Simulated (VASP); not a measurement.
# Pr in VASP: single point with PBE

Aim: the single point of Pr with PBE.

All numbers are computed with VASP 6.6.1; they aren't measurements. Logs are shortened: lines on timing, memory, paths and dates and some standing lists are left out, and cuts for length are marked.

**1. The cell of the first run**

The cell holds a cluster in a box, 1 atom: a = 8.000 Å, b = 8.000 Å, c = 8.000 Å, α = 90.00°, β = 90.00°, γ = 90.00°.

**2. Single point, PBE**

INCAR reads:

```
SYSTEM = Pr
ALGO     = Normal         ! electronic algorithm
EDIFF    = 1E-6           ! SCF threshold, eV
ENCUT    = 520            ! plane-wave cutoff, eV
GGA      = PE             ! functional
GGA_COMPAT= .FALSE.      
ISIF     = 2              ! what is computed and relaxed
ISMEAR   = -1             ! smearing method
LASPH    = .TRUE.         ! aspherical terms in the spheres
LCHARG   = .TRUE.         ! write CHGCAR
LELF     = .TRUE.         ! ELF
LMAXMIX  = 6              ! l up to which the mixer works
LREAL    = .FALSE.        ! projectors in reciprocal space
LVHAR    = .TRUE.       
LWAVE    = .FALSE.        ! write WAVECAR
NBANDS   = 12             ! bands
NELM     = 200            ! most SCF steps
PREC     = Accurate       ! precision mode
SIGMA    = 0.1            ! smearing width, eV
```

KPOINTS reads:

```
k-points
0
G
  1 1 1
  0 0 0
```

POSCAR reads:

```
Pr
1.0
    8.0000000000      0.0000000000      0.0000000000
    0.0000000000      8.0000000000      0.0000000000
    0.0000000000      0.0000000000      8.0000000000
Pr
1
Direct
    0.5100000000      0.5200000000      0.4900000000
```

Potentials or basis: VASP PAW PBE potentials, release 64 (Pr).

Started as:

```
$ cat potpaw_PBE.64/Pr/POTCAR > POTCAR
$ mpirun -np 1 vasp_gam > vasp.out
```

OUTCAR:

```text
SYSTEM = Pr
   EDIFF = 1E-6
   ENCUT = 520
   GGA = PE
   ISIF = 2
   ISMEAR = -1
   LASPH = .TRUE.
   LREAL = .FALSE.
   NELM = 200
   PREC = Accurate

 ion  position               nearest neighbor table
   1  0.510  0.520  0.490-

  LATTYP: Found a simple cubic cell.
 ALAT       =     8.0000000000

  Lattice vectors:

 A1 = (   8.0000000000,   0.0000000000,   0.0000000000)
 A2 = (   0.0000000000,   8.0000000000,   0.0000000000)
 A3 = (   0.0000000000,   0.0000000000,   8.0000000000)

Analysis of symmetry for initial positions (statically):
=====================================================================
 Subroutine PRICEL returns:
 Original cell was already a primitive cell.

 Routine SETGRP: Setting up the symmetry group for a
 simple cubic supercell.

 Subroutine GETGRP returns: Found 48 space group operations
 (whereof  2 operations were pure point group operations)
 out of a pool of 48 trial point group operations.

The static configuration has the point symmetry C_1h.
 The point group associated with its full space group is O_h .

Analysis of symmetry for dynamics (positions and initial velocities):
=====================================================================
 Subroutine PRICEL returns:
 Original cell was already a primitive cell.

 Routine SETGRP: Setting up the symmetry group for a
 simple cubic supercell.

 Subroutine GETGRP returns: Found 48 space group operations
 (whereof  2 operations were pure point group operations)
 out of a pool of 48 trial point group operations.

The dynamic configuration has the point symmetry C_1h.
 The point group associated with its full space group is O_h .

 Subroutine INISYM returns: Found 48 space group operations
 (whereof  2 operations are pure point group operations),
 and found     1 'primitive' translations

----------------------------------------------------------------------------------------

                                     Primitive cell

  volume of cell :     512.0000

  direct lattice vectors                    reciprocal lattice vectors
     8.000000000  0.000000000  0.000000000     0.125000000  0.000000000  0.000000000
     0.000000000  8.000000000  0.000000000     0.000000000  0.125000000  0.000000000
     0.000000000  0.000000000  8.000000000     0.000000000  0.000000000  0.125000000

  length of vectors
     8.000000000  8.000000000  8.000000000     0.125000000  0.125000000  0.125000000

  position of ions in fractional coordinates (direct lattice)
     0.510000000  0.520000000  0.490000000

  ion indices of the primitive-cell ions
   primitive index   ion index
                 1           1

----------------------------------------------------------------------------------------

 KPOINTS: k-points

Automatic generation of k-mesh.
 Grid dimensions read from file:
 generate k-points for:    1    1    1

 Generating k-lattice:

  Cartesian coordinates                     Fractional coordinates (reciprocal lattice)
     0.125000000  0.000000000  0.000000000     1.000000000  0.000000000  0.000000000
     0.000000000  0.125000000  0.000000000     0.000000000  1.000000000  0.000000000
     0.000000000  0.000000000  0.125000000     0.000000000  0.000000000  1.000000000

  Length of vectors
     0.125000000  0.125000000  0.125000000

  Shift w.r.t. Gamma in fractional coordinates (k-lattice)
     0.000000000  0.000000000  0.000000000

 Subroutine IBZKPT returns following result:
 ===========================================

 Found      1 irreducible k-points:

 Following reciprocal coordinates:
            Coordinates               Weight
  0.000000  0.000000  0.000000      1.000000
   k-points           NKPTS =      1   k-points in BZ     NKDIM =      1   number of bands    NBANDS=     12
   number of dos      NEDOS =    301   number of ions     NIONS =      1
   total plane-waves  NPLWV = 216000
   dimension x,y,z NGX =    60 NGY =   60 NGZ =   60
   dimension x,y,z NGXF=   120 NGYF=  120 NGZF=  120
   ions per type =               1
   NGX,Y,Z   is equivalent  to a cutoff of  12.47, 12.47, 12.47 a.u.
   NGXF,Y,Z  is equivalent  to a cutoff of  24.94, 24.94, 24.94 a.u.
 SYSTEM =  Pr
   PREC   = accura    normal or accurate (medium, high low for compatibility)
   ISTART =      0    job   : 0-new  1-cont  2-samecut
   ICHARG =      2    charge: 1-file 2-atom 10-const
   ISPIN  =      1    spin polarized calculation?
   LNONCOLLINEAR =      F non collinear calculations
   LSORBIT =      F    spin-orbit coupling
   LASPH  =      T    aspherical Exc in radial PAW
   ENCUT  =  520.0 eV  38.22 Ry    6.18 a.u.  14.87 14.87 14.87*2*pi/ulx,y,z
   NELM   =    200;   NELMIN=  2; NELMDL= -5     # of ELM steps
   EDIFF  = 0.1E-05   stopping-criterion for ELM
   LREAL  =      F    real-space projection
   EDIFFG = 0.1E-04   stopping-criterion for IOM
   NSW    =      0    number of steps for IOM
   IBRION =     -1    ionic relax: 0-MD 1-quasi-New 2-CG
   NFREE  =      0    steps in history (QN), initial steepest desc. (CG)
   ISIF   =      2    stress and relaxation
   ISYM   =      2    0-nonsym 1-usesym 2-fastsym
   POTIM  = 0.5000    time-step for ionic-motion
   TEBEG  =    0.0;   TEEND  =   0.0 temperature during run
   PSTRESS=    0.0 pullay stress
   NELECT =      13.0000    total number of electrons
   NUPDOWN=      -1.0000    fix difference up-down
   EMIN   =  10.00;   EMAX   =-10.00  energy-range for DOS
   EFERMI =   0.00;   METHOD = LEGACY
   ISMEAR =    -1;   SIGMA  =   0.10  broadening in eV -4-tet -1-fermi 0-gaus
   EFERMI_NEDOS =   21; number of points for ismear=-14 and -15
   IALGO  =     38    algorithm
   IMIX   =      4    mixing-type and parameters
     AMIX     =   0.40;   BMIX     =  1.00
     AMIX_MAG =   1.60;   BMIX_MAG =  1.00
  volume/ion in A,a.u.               =     512.00      3455.15
  Fermi-wavevector in a.u.,A,eV,Ry     =   0.481171  0.909281  3.150094  0.231525
  Thomas-Fermi vector in A             =   1.479120
   LORBIT       =      0    0 simple, 1 ext, 2 COOP (PROOUT), +10 PAW based schemes
   GGA     = PE    functional components
   LHFCALC =     F    Hartree Fock is set to
   AEXX    =    0.0000 exact exchange contribution
   IVDW    =     0    specifies the selected vdW correction
   LEPSILON=     F    determine dielectric tensor
   LRPA    =     F    only Hartree local field effects (RPA)
 non-spin polarized calculation
  energy-cutoff  :      520.00
  volume of cell :      512.00
 maximum number of plane-waves:      6903
 NGX is ok and might be reduce to    60
   NGX = 29   NGY = 29   NGZ = 29

 number of electron      13.0000000 magnetization

 Free energy of the ion-electron system (eV)
  ---------------------------------------------------
  ext. energy  EPLUGINS =         0.00000000
  ---------------------------------------------------
  free energy    TOTEN  =        -1.31841759 eV

  energy without entropy =       -0.61979920  energy(sigma->0) =       -0.96910840

 E-fermi :  -1.9688     XC(G=0):  -2.5801

 val. band max:       -3.0280699536   @ k =   0.0000   0.0000   0.0000
 cond. band min:      -1.9073848430   @ k =   0.0000   0.0000   0.0000
 fundamental gap:      1.1206851106
 Fermi energy:        -1.9687544735

 k-point     1 :       0.0000    0.0000    0.0000
  band No.  band energies     occupation
      1     -39.3032      2.00000
      2     -21.5976      2.00000
      3     -21.5976      2.00000
      4     -21.5976      2.00000
      5      -3.0281      1.99995
      6      -1.9074      0.70243
      7      -1.8628      0.51468
      8      -1.8628      0.51464
      9      -1.8627      0.51446
     10      -1.7763      0.25479
     11      -1.7760      0.25410
     12      -1.7718      0.24496

------------------------ aborting loop because EDIFF is reached ----------------------------------------

  FORCE on cell =-STRESS in cart. coord.  units (eV):
  Direction    XX          YY          ZZ          XY          YZ          ZX
  --------------------------------------------------------------------------------------
  -------------------------------------------------------------------------------------
  Total       -0.7323535     -0.7323535     -0.7323535     -0.0000000      0.0000000     -0.0000000
  in kB       -2.2917189     -2.2917189     -2.2917189     -0.0000000      0.0000000     -0.0000000
  external PRESSURE =      -2.2917189 kB  Pullay stress =       0.0000000 kB

 VOLUME and BASIS-vectors are now :
 -----------------------------------------------------------------------------
  energy-cutoff  :      520.00
  volume of cell :      512.00
      direct lattice vectors                 reciprocal lattice vectors
     8.000000000  0.000000000  0.000000000     0.125000000  0.000000000  0.000000000
     0.000000000  8.000000000  0.000000000     0.000000000  0.125000000  0.000000000
     0.000000000  0.000000000  8.000000000     0.000000000  0.000000000  0.125000000

 POSITION                                       TOTAL-FORCE (eV/Angst)
 -----------------------------------------------------------------------------------
      4.08000      4.16000      3.92000         0.000000      0.000000      0.000000
 -----------------------------------------------------------------------------------
    total drift:                               -0.000006      0.000004      0.000006

  FREE ENERGIE OF THE ION-ELECTRON SYSTEM (eV)
  ---------------------------------------------------
  free  energy   TOTEN  =        -1.3184175896 eV

  energy  without entropy=       -0.6197992011  energy(sigma->0) =       -0.96910840
```

Run time: 6.8 min. Hardware: 1 thread of Intel Xeon Platinum 8375C at 2.90GHz (Ice Lake), shared host; peak memory 0.45 GiB.

What came out:

- Free energy: -1.3184 eV
- Gap between the frontier levels: zero (an odd number of electrons rules out a gap without spin polarisation)

Caveat: spin-orbit coupling is left out, which moves the levels of the heavy elements; semilocal functionals describe open f shells poorly, which spoils levels, moments and volumes.

Refining the calculation:

There is a warning in the output of the VASP run above:

```
Your highest band is occupied at some k-points! Unless you are
performing a calculation for an insulator or semiconductor, without
unoccupied bands, you have included TOO FEW BANDS!! Please increase
the parameter NBANDS in file INCAR to ensure that the highest band
is unoccupied at all k-points. It is always recommended to include
a few unoccupied bands to accelerate the convergence of
molecular-dynamics runs (even for insulators or semiconductors),
since the presence of unoccupied bands improves wavefunction
prediction and helps to suppress 'band-crossings'.
```

With 12 bands the highest one wasn't always empty. A run without an empty band can't tell whether further states should be occupied, and if they should, its results are off.

The run was repeated with this line in the INCAR, all else as before:

```
NBANDS = 18
```

The warning no longer appears.

|  | first run | second run |
| --- | --- | --- |
| energy per atom, σ → 0 (eV) | -0.9691 | -0.9752 |

With the change the energy per atom falls by 0.0061 eV. As far as this setting goes, the second run's values are the better ones. The other settings and the input cell are as before, and weren't tested.

Both runs used VASP 6.6.1, the later one in a build with local bug fixes that don't change this comparison. The second took 20 s on one core of an Intel Xeon 6975P-C, on a shared host.
